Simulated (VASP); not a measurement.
# Band-edge properties of Cu2O

Aim: the gap of Cu2O, the masses at its band edges and their response to strain. The start is a cell from a database of measured crystal structures.

Program: VASP 6.6.1. Level of theory: PBEsol; plane waves and PAW (Cu, O), in the first sound run; inputs show where later runs differ. Results are calculated unless marked as measured.

**Measured values to reproduce.**

For Cu2O, cuprite (literature value for bulk), “Importance of surface oxygen vacancies for ultrafast hot carrier relaxation and transport in Cu2O” (2021, arxiv:2103.03167) quotes earlier work: band gap (direct band gap, experimental column) 2.17 eV.

Report form: the programs' logs are mostly left out.

The database entry behind the starting cell differs from later determinations by our own check (0.1 to 0.3 % short, probably kX units), so it need not match the best structure at ambient conditions.

## Step 1: The starting structure

The structure is cubic, space group Pn-3m (No. 224). Conventional cell: a = 4.260 Å, b = 4.260 Å, c = 4.260 Å, α = 90.00°, β = 90.00°, γ = 90.00°. Nearest to Cu lie 2 O at 1.84 Å. Nearest to O lie 4 Cu at 1.84 Å. Farther neighbours and most contacts between anions are not listed.

## Step 2: Relaxation of the atoms

The cell is kept as given; the atoms are relaxed first, so that no residual force shifts the band edges.

The input, INCAR:

```
SYSTEM = Cu2O
PREC = Accurate
ENCUT = 520
EDIFF = 1E-06
NELM = 100
ISMEAR = 0
SIGMA = 0.02
LREAL = .FALSE.
ALGO = Normal
GGA = PS
NBANDS = 34
LORBIT = 11
LWAVE = .FALSE.
LCHARG = .FALSE.
KPAR = 4
IBRION = 2
NSW = 40
ISIF = 2
EDIFFG = -0.005
```

The input, POSCAR:

```
Cu2O
1.0
    4.2600000000      0.0000000000      0.0000000000
    0.0000000000      4.2600000000      0.0000000000
    0.0000000000      0.0000000000      4.2600000000
Cu O
4 2
Direct
    0.2500000000      0.2500000000      0.2500000000
    0.2500000000      0.7500000000      0.7500000000
    0.7500000000      0.7500000000      0.2500000000
    0.7500000000      0.2500000000      0.7500000000
    0.0000000000      0.0000000000      0.0000000000
    0.5000000000      0.5000000000      0.5000000000
```

The input, KPOINTS:

```
Automatic mesh
0
Gamma
6 6 6
0 0 0
```

The projector-augmented-wave data sets are Cu and O (PBE family, release 64).

Started as:

```bash
$ mpirun -np 4 vasp_std
```

Wall time 8.8 s (4 MPI ranks of AMD EPYC 9R45, shared host); peak memory 0.68 GiB; 33 s of CPU time.

The gap is read at the computed k points alone, so it is an upper bound if they miss the band edges. The PAW data sets were made with PBE, which is usual practice but a small mismatch for other functionals. The run keeps the 48 symmetry operations of its start, so it cannot find a distortion of lower symmetry.

The forces vanish from the start, and no atom moves.

Numbers from this step:

```yaml
scf_cycles: 15
electrons: 56
bands: 34
irreducible_k_points: 20
symmetry_operations: 48
free_energy_toten: -29.93 eV
fermi_energy: 4.692 eV
pressure: -2.424 GPa
metallic: no
valence_top_at_k: 0, 0, 0
conduction_bottom_at_k: 0, 0, 0
least_direct_gap_at_k: 0, 0, 0
gap_on_the_k_mesh: 0.4911 eV
least_direct_gap_on_the_k_mesh: 0.4911 eV
```

## Step 3: Bands on a dense mesh

A dense even mesh and a path are solved together, since either alone can miss a band edge.

Changes to INCAR since step 2:

```diff
@@ -10,3 +10,3 @@
 GGA = PS
-NBANDS = 34
+NBANDS = 44
 LORBIT = 11
@@ -15,5 +15,2 @@
 KPAR = 4
-IBRION = 2
-NSW = 40
 ISIF = 2
-EDIFFG = -0.005
```

POSCAR is that of step 2.

The input, KPOINTS:

```
Automatic mesh
0
Gamma
10 10 10
0 0 0
```

The input, KPOINTS_OPT:

```
Line mode
24
Line-mode
Reciprocal
  0.00000000   0.00000000   0.00000000 GAMMA
  0.00000000   0.50000000   0.00000000 X

  0.00000000   0.50000000   0.00000000 X
  0.50000000   0.50000000   0.00000000 M

  0.50000000   0.50000000   0.00000000 M
  0.00000000   0.00000000   0.00000000 GAMMA

  0.00000000   0.00000000   0.00000000 GAMMA
  0.50000000   0.50000000   0.50000000 R

  0.50000000   0.50000000   0.50000000 R
  0.00000000   0.50000000   0.00000000 X

  0.50000000   0.50000000   0.00000000 M
  0.50000000   0.50000000   0.50000000 R
```

Started as:

```bash
$ mpirun -np 4 vasp_std
```

The job ended after 62 s (4 MPI ranks; peak memory 1.4 GiB).

Numbers from this step:

```
SCF cycles                        : 14
bands                             : 44
irreducible k-points              : 56
Fermi energy                      : 4.753 eV
pressure                          : -2.330 GPa
least gap on mesh and path        : 0.4907 eV
least direct gap on mesh and path : 0.4910 eV
```

The electronic bands at the labelled points (eV, zero at the valence-band top; v1 is the highest filled band, c1 the lowest empty one):

```tsv
point	v4	v3	v2	v1	c1	c2	c3	c4
Γ	-1.57	0.00	0.00	0.00	0.49	1.18	1.18	7.90
0.48 of the way	-1.56	-1.31	-0.14	-0.14	0.98	2.03	2.52	7.07
X	-1.19	-1.19	-0.40	-0.40	2.23	2.23	4.18	4.18
0.52 of the way	-1.24	-1.24	-0.55	-0.55	2.18	2.18	3.86	3.86
M	-1.20	-1.20	-0.66	-0.66	1.86	1.86	3.82	3.82
0.52 of the way	-1.51	-1.22	-0.56	-0.26	1.37	2.48	3.06	5.51
Γ	-1.57	0.00	0.00	0.00	0.49	1.18	1.18	7.90
0.52 of the way	-1.46	-0.86	-0.86	-0.52	1.91	3.14	3.14	4.45
R	-1.02	-0.57	-0.57	-0.57	2.40	2.40	2.40	4.85
0.52 of the way	-1.30	-1.10	-0.69	-0.57	2.28	2.82	3.09	4.43
X	-1.19	-1.19	-0.40	-0.40	2.23	2.23	4.18	4.18
jump to M	-1.20	-1.20	-0.66	-0.66	1.86	1.86	3.82	3.82
0.48 of the way	-0.97	-0.97	-0.87	-0.60	1.70	3.31	3.31	3.36
R	-1.02	-0.57	-0.57	-0.57	2.40	2.40	2.40	4.85
```

Of the projections kept (Cu, O), the largest for each band there; the rest of the weight can lie on other orbitals:

```tsv
point	v4	v3	v2	v1	c1	c2	c3	c4
Γ	Cu 1.00	Cu 0.86	Cu 0.86	Cu 0.86	Cu 0.87	Cu 1.00	Cu 1.00	Cu 0.63
X	Cu 0.84	Cu 0.84	Cu 0.87	Cu 0.87	Cu 0.64	Cu 0.64	Cu 1.00	Cu 1.00
M	Cu 0.84	Cu 0.84	Cu 0.87	Cu 0.87	Cu 0.88	Cu 0.88	Cu 0.51	Cu 0.51
Γ	Cu 1.00	Cu 0.86	Cu 0.86	Cu 0.86	Cu 0.87	Cu 1.00	Cu 1.00	Cu 0.63
R	Cu 0.97	Cu 0.92	Cu 0.92	Cu 0.92	Cu 0.54	Cu 0.54	Cu 0.54	Cu 0.63
X	Cu 0.84	Cu 0.84	Cu 0.87	Cu 0.87	Cu 0.64	Cu 0.64	Cu 1.00	Cu 1.00
```

At this level the gap is 0.49 eV. At -2.3 GPa the cell is away from the equilibrium volume of this level: left free, it would shrink.

## Step 4: Effective masses

Masses follow from the curvature at each edge; two step lengths test the parabola and the numerical noise.

The input, INCAR:

```
SYSTEM = Cu2O
PREC = Accurate
ENCUT = 520
EDIFF = 1E-08
NELM = 100
ISMEAR = 0
SIGMA = 0.02
LREAL = .FALSE.
ALGO = Normal
GGA = PS
NBANDS = 34
LORBIT = 11
LWAVE = .FALSE.
LCHARG = .FALSE.
KPAR = 4
```

POSCAR is that of step 3.

The input, KPOINTS:

```
Automatic mesh
0
Gamma
6 6 6
0 0 0
```

The input, KPOINTS_OPT:

```
points round the band edges
26
Reciprocal
  0.0000000000   0.0000000000   0.0000000000 1
  0.0000000000   0.0000000000   0.0000000000 1
 -0.0054240005   0.0000000000   0.0000000000 1
  0.0054240005   0.0000000000   0.0000000000 1
  0.0000000000  -0.0054240005   0.0000000000 1
  0.0000000000   0.0054240005   0.0000000000 1
  0.0000000000   0.0000000000  -0.0054240005 1
  0.0000000000   0.0000000000   0.0054240005 1
 -0.0203400017   0.0000000000   0.0000000000 1
  0.0203400017   0.0000000000   0.0000000000 1
  0.0000000000  -0.0203400017   0.0000000000 1
  0.0000000000   0.0203400017   0.0000000000 1
  0.0000000000   0.0000000000  -0.0203400017 1
  0.0000000000   0.0000000000   0.0203400017 1
 -0.0054240005   0.0000000000   0.0000000000 1
  0.0054240005   0.0000000000   0.0000000000 1
  0.0000000000  -0.0054240005   0.0000000000 1
  0.0000000000   0.0054240005   0.0000000000 1
  0.0000000000   0.0000000000  -0.0054240005 1
  0.0000000000   0.0000000000   0.0054240005 1
 -0.0203400017   0.0000000000   0.0000000000 1
  0.0203400017   0.0000000000   0.0000000000 1
  0.0000000000  -0.0203400017   0.0000000000 1
  0.0000000000   0.0203400017   0.0000000000 1
  0.0000000000   0.0000000000  -0.0203400017 1
  0.0000000000   0.0000000000   0.0203400017 1
```

Started as:

```bash
$ mpirun -np 4 vasp_std
```

The job ended after 17 s (4 MPI ranks; peak memory 0.79 GiB; 64 s of CPU time).

This step gave:

```yaml
scf_cycles: 17
bands: 34
irreducible_k_points: 20
fermi_energy: 4.692 eV
pressure: -2.389 GPa
```

Central differences; holes have negative curvature. Effective masses along the Cartesian axes:

```tsv
edge	band from the gap	direction	step (Å⁻¹)	mass (electron masses)
VBM	-1	x	0.008	-3.282
VBM	-2	x	0.008	-3.282
VBM	-3	x	0.008	-0.1332
VBM	-1	y	0.008	-3.282
VBM	-2	y	0.008	-3.282
VBM	-3	y	0.008	-0.1332
VBM	-1	z	0.008	-3.282
VBM	-2	z	0.008	-3.282
VBM	-3	z	0.008	-0.1332
VBM	-1	x	0.03	-3.283
VBM	-2	x	0.03	-3.283
VBM	-3	x	0.03	-0.1362
VBM	-1	y	0.03	-3.283
VBM	-2	y	0.03	-3.283
VBM	-3	y	0.03	-0.1362
VBM	-1	z	0.03	-3.283
VBM	-2	z	0.03	-3.283
VBM	-3	z	0.03	-0.1362
CBM	1	x	0.008	0.9309
CBM	1	y	0.008	0.9309
CBM	1	z	0.008	0.9309
CBM	1	x	0.03	0.93
CBM	1	y	0.03	0.93
CBM	1	z	0.03	0.93
```

The run ends at a pressure of -2.39 GPa.

## Step 5: Dielectric tensor, Born charges and zone-centre modes

Perturbation theory gives the screening, the Born charges and the zone-centre modes; it wants a tight threshold.

Changes to INCAR since step 4:

```diff
@@ -15 +15,3 @@
 KPAR = 4
+IBRION = 8
+LEPSILON = .TRUE.
```

POSCAR is that of step 4.

KPOINTS is that of step 4.

Started as:

```bash
$ mpirun -np 4 vasp_std
```

Wall time 3.1 min (4 MPI ranks); peak memory 1.9 GiB.

Energies printed during the response cycles are not total energies of the cell. With a direct gap this small, the dielectric response converges slowly with the mesh, so tensor and charges are uncertain; a mesh that holds the point of the least gap tends to give too large a tensor.

This step gave:

| Item | Value |
| --- | --- |
| pressure of the cell | -2.389 GPa |
| largest force of the cell | 0 eV/Å |
| gap on the k-mesh | 0.4910 eV |
| least direct gap on the k-mesh | 0.4910 eV |

Electronic dielectric tensor with local fields:

```
9.97 0.00 0.00
0.00 9.97 0.00
0.00 0.00 9.97
```

Ionic part of the static dielectric tensor:

```
0.9643 0.0000 0.0000
0.0000 0.9643 0.0000
0.0000 0.0000 0.9643
```

Born effective charge (e), principal values of the symmetric part by kind of site:

```tsv
atom	atoms with these values	low	middle	high	mean
Cu1	4	0.45	0.45	1.66	0.86
O5	2	-1.71	-1.71	-1.71	-1.71
```

In full for O5:

```
-1.71  0.00  0.00
 0.00 -1.71  0.00
 0.00  0.00 -1.71
```

Lines of the infrared spectrum (strongest = 100):

```tsv
position (cm⁻¹)	lines merged	squared mode dipole, relative
71	3	0.0
83	2	0.0
148	3	2.4
351	1	0.0
516	3	0.0
634	3	100
```

Transverse limit, no LO-TO splitting. Modes at Γ, with each element's share of the kinetic energy:

```tsv
mode	frequency (cm⁻¹)	symmetry	IR	Cu %	O %
1	-0.6	acoustic	4.0e-7	89	11
2	-0.6	acoustic	4.0e-7	89	11
3	-0.6	acoustic	4.0e-7	89	11
4	71.3	T2u	3.0e-35	100	0
5	71.3	T2u	1.2e-34	100	0
6	71.3	T2u	9.7e-35	100	0
7	82.7	Eu	0	100	0
8	82.7	Eu	0	100	0
9	148.0	T1u	0.010	88	12
10	148.0	T1u	0.010	88	12
11	148.0	T1u	0.010	88	12
12	350.8	A2u	0	100	0
13	516.5	T2g	0	0	100
14	516.5	T2g	0	0	100
15	516.5	T2g	0	0	100
16	634.1	T1u	0.42	23	77
17	634.1	T1u	0.42	23	77
18	634.1	T1u	0.42	23	77
```

Displacements in mode 5 (71.3 cm⁻¹), the largest set to 1:
```
Cu1  1.00 -0.03 -0.97
Cu2 -1.00 -0.93 -0.07
Cu3  0.04  0.93  0.97
Cu4 -0.04  0.03  0.07
O5   0.00  0.00  0.00
O6   0.00  0.00  0.00
```

Displacements in mode 17 (634.1 cm⁻¹), the largest set to 1:
```
Cu1 -0.10 -0.10 -0.13
Cu2  0.10 -0.10 -0.13
Cu3  0.10  0.10 -0.13
Cu4 -0.10  0.10 -0.13
O5   0.00  0.00  1.00
O6   0.00  0.00  1.00
```

## Step 6: Bands on the mesh of the strain series

The unstrained gap is taken on the mesh of the strained cells, so that mesh errors cancel.

The input, INCAR:

```
SYSTEM = Cu2O
PREC = Accurate
ENCUT = 520
EDIFF = 1E-06
NELM = 100
ISMEAR = 0
SIGMA = 0.02
LREAL = .FALSE.
ALGO = Normal
GGA = PS
NBANDS = 44
LORBIT = 11
LWAVE = .FALSE.
LCHARG = .FALSE.
KPAR = 4
ISIF = 2
```

POSCAR is that of step 5.

KPOINTS is that of step 5.

The input, KPOINTS_OPT:

```
Line mode
16
Line-mode
Reciprocal
  0.00000000   0.00000000   0.00000000 GAMMA
  0.00000000   0.50000000   0.00000000 X

  0.00000000   0.50000000   0.00000000 X
  0.50000000   0.50000000   0.00000000 M

  0.50000000   0.50000000   0.00000000 M
  0.00000000   0.00000000   0.00000000 GAMMA

  0.00000000   0.00000000   0.00000000 GAMMA
  0.50000000   0.50000000   0.50000000 R

  0.50000000   0.50000000   0.50000000 R
  0.00000000   0.50000000   0.00000000 X

  0.50000000   0.50000000   0.00000000 M
  0.50000000   0.50000000   0.50000000 R
```

Started as:

```bash
$ mpirun -np 4 vasp_std
```

Elapsed: 31 s, on 4 MPI ranks; peak memory 0.87 GiB.

Numbers from this step:

* SCF cycles: 14
* bands: 44
* Fermi energy: 4.771 eV
* pressure: -2.304 GPa

The electronic bands at the labelled points (eV, zero at the valence-band top; v1 is the highest filled band, c1 the lowest empty one):

```tsv
point	v4	v3	v2	v1	c1	c2	c3	c4
Γ	-1.57	0.00	0.00	0.00	0.49	1.18	1.18	7.89
0.47 of the way	-1.57	-1.28	-0.13	-0.13	0.96	1.99	2.49	7.14
X	-1.19	-1.19	-0.40	-0.40	2.23	2.23	4.18	4.18
0.53 of the way	-1.24	-1.24	-0.56	-0.56	2.17	2.17	3.85	3.85
M	-1.20	-1.20	-0.66	-0.66	1.86	1.86	3.82	3.82
0.53 of the way	-1.52	-1.21	-0.55	-0.25	1.33	2.46	3.02	5.60
Γ	-1.57	0.00	0.00	0.00	0.49	1.18	1.18	7.89
0.53 of the way	-1.44	-0.85	-0.85	-0.54	1.95	3.15	3.15	4.39
R	-1.02	-0.57	-0.57	-0.57	2.40	2.40	2.40	4.85
0.53 of the way	-1.32	-1.11	-0.68	-0.57	2.28	2.79	3.12	4.42
X	-1.19	-1.19	-0.40	-0.40	2.23	2.23	4.18	4.18
jump to M	-1.20	-1.20	-0.66	-0.66	1.86	1.86	3.82	3.82
0.47 of the way	-0.98	-0.98	-0.86	-0.60	1.68	3.31	3.33	3.33
R	-1.02	-0.57	-0.57	-0.57	2.40	2.40	2.40	4.85
```

Of the projections kept (Cu, O), the largest for each band there; the rest of the weight can lie on other orbitals:

(Unchanged from step 3.)

The value for the least gap on mesh and path stays at 0.491 eV, as in step 3 (changed since: k-mesh 6×6×6 and points per path segment 16).

## Step 7: Strained cell, atoms relaxed, strain hydrostatic -0.5 %

Strain can move atoms inside the cell where symmetry leaves them free, so a relaxation comes before the gap is read.

Changes to INCAR since step 6:

```diff
@@ -10,3 +10,3 @@
 GGA = PS
-NBANDS = 44
+NBANDS = 34
 LORBIT = 11
@@ -15,2 +15,5 @@
 KPAR = 4
+IBRION = 2
+NSW = 30
 ISIF = 2
+EDIFFG = -0.003
```

Changes to POSCAR since step 6:

```diff
@@ -2,5 +2,5 @@
 1.0
-    4.2600000000      0.0000000000      0.0000000000
-    0.0000000000      4.2600000000      0.0000000000
-    0.0000000000      0.0000000000      4.2600000000
+    4.2387000000      0.0000000000      0.0000000000
+    0.0000000000      4.2387000000      0.0000000000
+    0.0000000000      0.0000000000      4.2387000000
 Cu O
```

KPOINTS is that of step 6.

Started as:

```bash
$ mpirun -np 4 vasp_std
```

Elapsed: 8 s, on 4 MPI ranks; peak memory 0.69 GiB.

The forces vanish from the start, and no atom moves.

Numbers from this step:

* SCF cycles: 15
* bands: 34
* free energy (TOTEN): -29.94 eV
* Fermi energy: 4.892 eV
* pressure: -0.5728 GPa
* gap on the k-mesh: 0.5259 eV
* least direct gap on the k-mesh: 0.5259 eV

## Step 8: Bands of the strained cell, strain hydrostatic -0.5 %

The gap is read at the strained, relaxed geometry.

Changes to INCAR since step 7:

```diff
@@ -10,3 +10,3 @@
 GGA = PS
-NBANDS = 34
+NBANDS = 44
 LORBIT = 11
@@ -15,5 +15,2 @@
 KPAR = 4
-IBRION = 2
-NSW = 30
 ISIF = 2
-EDIFFG = -0.003
```

POSCAR is that of step 7.

KPOINTS is that of step 7.

KPOINTS_OPT is that of step 6.

Started as:

```bash
$ mpirun -np 4 vasp_std
```

Elapsed: 33 s, on 4 MPI ranks; peak memory 0.87 GiB.

This step gave:

* SCF cycles: 14
* bands: 44
* Fermi energy: 4.947 eV
* pressure: -0.4519 GPa
* least gap on mesh and path: 0.5255 eV
* least direct gap on mesh and path: 0.5259 eV

Electronic bands along the path, in eV, zero at the valence-band top; v1 is the highest filled band, c1 the lowest empty one:

```tsv
point	v4	v3	v2	v1	c1	c2	c3	c4
Γ	-1.61	0.00	0.00	0.00	0.53	1.12	1.12	7.99
0.47 of the way	-1.61	-1.32	-0.14	-0.14	0.99	1.95	2.49	7.17
X	-1.22	-1.22	-0.41	-0.41	2.26	2.26	4.17	4.17
0.47 of the way	-1.27	-1.27	-0.54	-0.54	2.24	2.24	3.89	3.89
M	-1.23	-1.23	-0.68	-0.68	1.87	1.87	3.85	3.85
0.53 of the way	-1.55	-1.24	-0.57	-0.26	1.37	2.45	3.03	5.62
Γ	-1.61	0.00	0.00	0.00	0.53	1.12	1.12	7.99
0.47 of the way	-1.56	-0.89	-0.89	-0.43	1.73	3.07	3.07	4.80
R	-1.03	-0.58	-0.58	-0.58	2.38	2.38	2.38	4.90
0.47 of the way	-1.25	-1.09	-0.76	-0.59	2.30	2.94	2.97	4.48
X	-1.22	-1.22	-0.41	-0.41	2.26	2.26	4.17	4.17
jump to M	-1.23	-1.23	-0.68	-0.68	1.87	1.87	3.85	3.85
0.47 of the way	-1.01	-1.01	-0.88	-0.61	1.67	3.34	3.34	3.34
R	-1.03	-0.58	-0.58	-0.58	2.38	2.38	2.38	4.90
```

Of the projections kept (Cu, O), the largest for each band there; the rest of the weight can lie on other orbitals:

```tsv
point	v4	v3	v2	v1	c1	c2	c3	c4
Γ	Cu 1.00	Cu 0.86	Cu 0.86	Cu 0.86	Cu 0.87	Cu 1.00	Cu 1.00	Cu 0.63
X	Cu 0.84	Cu 0.84	Cu 0.87	Cu 0.87	Cu 0.64	Cu 0.64	Cu 1.00	Cu 1.00
M	Cu 0.84	Cu 0.84	Cu 0.87	Cu 0.87	Cu 0.88	Cu 0.88	Cu 0.51	Cu 0.51
Γ	Cu 1.00	Cu 0.86	Cu 0.86	Cu 0.86	Cu 0.87	Cu 1.00	Cu 1.00	Cu 0.63
R	Cu 0.97	Cu 0.92	Cu 0.92	Cu 0.92	Cu 0.54	Cu 0.54	Cu 0.55	Cu 0.63
X	Cu 0.84	Cu 0.84	Cu 0.87	Cu 0.87	Cu 0.64	Cu 0.64	Cu 1.00	Cu 1.00
```

For the least gap on mesh and path, step 6 gave 0.491 eV; this run, with strain hydrostatic -0.5 %, gives 0.525 eV.

## Step 9: Strained cell, atoms relaxed, strain hydrostatic 0.5 %

Changes to INCAR since step 8:

```diff
@@ -10,3 +10,3 @@
 GGA = PS
-NBANDS = 44
+NBANDS = 34
 LORBIT = 11
@@ -15,2 +15,5 @@
 KPAR = 4
+IBRION = 2
+NSW = 30
 ISIF = 2
+EDIFFG = -0.003
```

Changes to POSCAR since step 8:

```diff
@@ -2,5 +2,5 @@
 1.0
-    4.2387000000      0.0000000000      0.0000000000
-    0.0000000000      4.2387000000      0.0000000000
-    0.0000000000      0.0000000000      4.2387000000
+    4.2813000000      0.0000000000      0.0000000000
+    0.0000000000      4.2813000000      0.0000000000
+    0.0000000000      0.0000000000      4.2813000000
 Cu O
```

KPOINTS is that of step 8.

Started as:

```bash
$ mpirun -np 4 vasp_std
```

It took 8.6 s on 4 MPI ranks; peak memory 0.7 GiB.

The forces vanish from the start, and no atom moves.

## Step 10: Bands of the strained cell, strain hydrostatic 0.5 %

Changes to INCAR since step 9:

```diff
@@ -10,3 +10,3 @@
 GGA = PS
-NBANDS = 34
+NBANDS = 44
 LORBIT = 11
@@ -15,5 +15,2 @@
 KPAR = 4
-IBRION = 2
-NSW = 30
 ISIF = 2
-EDIFFG = -0.003
```

POSCAR is that of step 9.

KPOINTS is that of step 9.

KPOINTS_OPT is that of step 8.

Started as:

```bash
$ mpirun -np 4 vasp_std
```

Run time: 32 s. Hardware: 4 MPI ranks; peak memory 0.88 GiB; 2.1 min of CPU time.

The electronic bands at the labelled points (eV, zero at the valence-band top; v1 is the highest filled band, c1 the lowest empty one):

```tsv
point	v4	v3	v2	v1	c1	c2	c3	c4
Γ	-1.53	0.00	0.00	0.00	0.46	1.23	1.23	7.81
0.47 of the way	-1.53	-1.24	-0.13	-0.13	0.92	2.03	2.49	7.12
X	-1.16	-1.16	-0.39	-0.39	2.19	2.19	4.19	4.19
0.53 of the way	-1.21	-1.21	-0.55	-0.55	2.15	2.15	3.84	3.84
M	-1.18	-1.18	-0.65	-0.65	1.85	1.85	3.79	3.79
0.47 of the way	-1.41	-1.25	-0.58	-0.31	1.49	2.52	3.22	5.09
Γ	-1.53	0.00	0.00	0.00	0.46	1.23	1.23	7.81
0.47 of the way	-1.50	-0.84	-0.84	-0.41	1.66	3.06	3.06	4.72
R	-1.01	-0.56	-0.56	-0.56	2.42	2.42	2.42	4.80
0.53 of the way	-1.29	-1.08	-0.67	-0.55	2.25	2.76	3.13	4.39
X	-1.16	-1.16	-0.39	-0.39	2.19	2.19	4.19	4.19
jump to M	-1.18	-1.18	-0.65	-0.65	1.85	1.85	3.79	3.79
0.47 of the way	-0.96	-0.96	-0.85	-0.59	1.69	3.28	3.33	3.33
R	-1.01	-0.56	-0.56	-0.56	2.42	2.42	2.42	4.80
```

Of the projections kept (Cu, O), the largest for each band there; the rest of the weight can lie on other orbitals:

(Unchanged from step 3.)

Between step 6 and this run (strain hydrostatic 0.5 %) the value for the least gap on mesh and path moves from 0.491 eV to 0.457 eV.

## Step 11: Strained cell, atoms relaxed, strain along x -0.5 %

Changes to INCAR since step 10:

```diff
@@ -10,3 +10,3 @@
 GGA = PS
-NBANDS = 44
+NBANDS = 34
 LORBIT = 11
@@ -15,2 +15,5 @@
 KPAR = 4
+IBRION = 2
+NSW = 30
 ISIF = 2
+EDIFFG = -0.003
```

Changes to POSCAR since step 10:

```diff
@@ -2,5 +2,5 @@
 1.0
-    4.2813000000      0.0000000000      0.0000000000
-    0.0000000000      4.2813000000      0.0000000000
-    0.0000000000      0.0000000000      4.2813000000
+    4.2387000000      0.0000000000      0.0000000000
+    0.0000000000      4.2600000000      0.0000000000
+    0.0000000000      0.0000000000      4.2600000000
 Cu O
```

KPOINTS is that of step 10.

Started as:

```bash
$ mpirun -np 4 vasp_std
```

It took 15 s on 4 MPI ranks; peak memory 0.81 GiB.

The run keeps the 16 symmetry operations of its start, so it cannot find a distortion of lower symmetry.

The forces vanish from the start, and no atom moves.

## Going back: LASPH was left off and too coarse a k mesh for the dielectric tensor

The input of the phonon run in step 5 doesn't set LASPH, which is off by default. Inside the PAW spheres, exchange and correlation then miss part of what the density's non-spherical shape contributes. That usually matters most for d and f shells, such as those of Cu, and VASP doesn't warn of it.

The dielectric tensor of the same run comes from a 6×6×6 mesh. It converges far more slowly with the k mesh than the energy does, because the transitions with the least energy weigh most and often lie in a small part of the zone. VASP doesn't warn of that, so only denser meshes can show it.

The rerun turns LASPH on and has a denser mesh (without the modes, to save time). Changes to INCAR:

```diff
-IBRION = 8
+LASPH = .TRUE.
```

KPOINTS:

```
Automatic mesh
0
Gamma
18 18 18
0 0 0
```

VASP rounds the bands to 36 for these ranks. The runs side by side:

| run | LASPH | k mesh | ε∞ xx | Born charge xx of the first O (e) | wall time |
| --- | --- | --- | --- | --- | --- |
| first run | off | 6×6×6 | 9.969 | -1.711 | 3.1 min |
| the same again | off | 6×6×6 | 9.969 | -1.711 | 87 s |
| test | on | 9×9×9 | 9.402 | -1.661 | 1.8 min |
| test | on | 12×12×12 | 9.286 | -1.652 | 3.6 min |
| rerun | on | 18×18×18 | 9.247 | -1.650 | 8.7 min |

The last two rows agree within 0.039 in ε∞ and 0.003 e, so these results are converged in these settings to about that. The first run was on 4 MPI ranks of AMD EPYC 9R45 (Zen 5), shared host. The new runs used another build of VASP 6.6.1, on 16 MPI ranks of AMD EPYC (Zen 4) in a virtual machine, shared host.

ε∞ xx goes from 9.969 to 9.247 (-7.2 %) and the Born charge xx of the first O goes from -1.711 to -1.650 e (-3.6 %). The new values replace the first ones. The other numbers above are still those of the first settings.

(Continued in part 2 of 2.)

[Lines on the potential files, build, host, timing and source positions are cut from VASP's logs without a mark.]

[Logs are printed without paths, hosts, clocks, repeated set-up lines and the standing remarks that a program may print on its own settings, such as how far it seeks lower states.]

[Hosts, paths, dates, database ids (printed as entryN), source tags and the programs' standing remarks are cut or masked in the printed files.]

[In band tables of VASP the shares of atoms and orbitals are scaled to a sum of 1 inside the atoms' spheres.]
